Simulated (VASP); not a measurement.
The system is Be3CdTe4.

```
Be Cd Te
1.0
     4.13272   -0.02568   -0.02556
    -0.02568    4.08544    0.05419
    -0.07472    0.15840   12.18698
Be Cd Te
3 1 4
Direct
  0.97270 0.99358 0.51471
  0.48592 0.50503 0.72943
  0.50065 0.52408 0.27739
  0.98204 0.00276 0.98961
  0.01436 0.47951 0.61546
  0.49198 0.97462 0.37915
  0.53370 0.01657 0.83707
  0.99570 0.48328 0.15054
```

The cell was built by a generator and needn't be a form met in nature.

| Quantity | Value |
| --- | --- |
| Program | VASP 6.6.1 |
| Task | relaxation of cell and atoms |
| Functional | PBE |
| Potentials or basis | VASP PAW PBE potentials, release 64 (Be, Cd, Te) |
| Cutoff | 520 eV |
| k mesh | 4 × 4 × 2 |
| Occupations | gaussian, width 0.05 eV |
| Spin | no spin polarisation |

At the start: pressure 1.3 GPa; volume 25.71 Å³/atom.

Where does the relaxation end?

Over 19 steps the energy falls by 87.7 meV/atom and the volume is 25.79 Å³/atom (+0.3 %); space group P-4m2 (No. 115, to 0.05 Å).

Step by step:
```
step  energy change (eV)  largest force (eV/Å)  pressure (GPa)  volume (Å³)
   1              0.0000                2.1562            1.30       205.71
   2             -0.5264                0.7114           -1.15       211.91
   3             -0.5506                0.5309           -1.60       213.86
   4             -0.6449                0.3216           -0.01       206.27
   5             -0.6478                0.2923            0.52       204.42
   6             -0.6767                0.2123            0.31       205.30
   7             -0.6850                0.2241            0.09       206.20
   8             -0.6852                0.2045            0.11       206.09
   9             -0.6932                0.0899           -0.09       207.03
  10             -0.6938                0.1046           -0.22       207.46
  11             -0.6974                0.0774           -0.02       206.43
  12             -0.6981                0.0723            0.20       205.54
  13             -0.7001                0.0470            0.05       206.32
  14             -0.7001                0.0472            0.03       206.33
  15             -0.7008                0.0373           -0.07       206.75
  16             -0.7008                0.0412           -0.07       206.80
  17             -0.7011                0.0421            0.04       206.36
  18             -0.7011                0.0412            0.03       206.38
  19             -0.7014                0.0179            0.02       206.33
```

Final structure:
```
Be Cd Te
1.0
     4.14773   -0.00340   -0.00125
    -0.00150    4.14927   -0.00222
    -0.00034   -0.00031   11.98914
Be Cd Te
3 1 4
Direct
  0.99535 0.99660 0.49899
  0.49739 0.49930 0.72870
  0.49550 0.49583 0.26955
  0.00036 0.99767 0.99945
  0.99707 0.49758 0.61344
  0.49549 0.99631 0.38453
  0.49949 0.99902 0.84074
  0.99640 0.49713 0.15794
```

The PBE cell relaxation behind this (8 atoms in its input) took 12 min of wall time on one MPI rank of Intel Xeon Platinum 8375C (Ice Lake). Command: `mpirun -np 1 vasp_std > vasp.out`. The host was shared with other jobs.

Follow-up:

There is a warning in the output of the VASP run above:

```
You have a (more or less) 'small supercell' and for smaller cells
it is recommended to use the reciprocal-space projection scheme!
The real-space optimization is not efficient for small cells and it
is also less accurate ...
Therefore, set LREAL=.FALSE. in the INCAR file.
```

LREAL = Auto evaluates the projectors on a real-space grid. That approximation is meant to save time in large cells, and LREAL = .FALSE. avoids its error.

So the calculation was run again with this line in the INCAR, and nothing else changed:

```
LREAL = .FALSE.
```

The warning no longer appears.

|  | first run | second run |
| --- | --- | --- |
| relaxed volume per atom (Å³) | 25.79 | 25.85 |
| relaxed length of the first cell vector (Å) | 4.148 | 4.149 |
| relaxed length of the second cell vector (Å) | 4.149 | 4.150 |
| relaxed length of the third cell vector (Å) | 11.989 | 12.009 |

Here the values hardly move, which could only be known by checking.

Both runs used VASP 6.6.1, the later one in a build with local bug fixes. The second took 292 s on one core of an Intel Xeon 6975P-C, on a shared host.
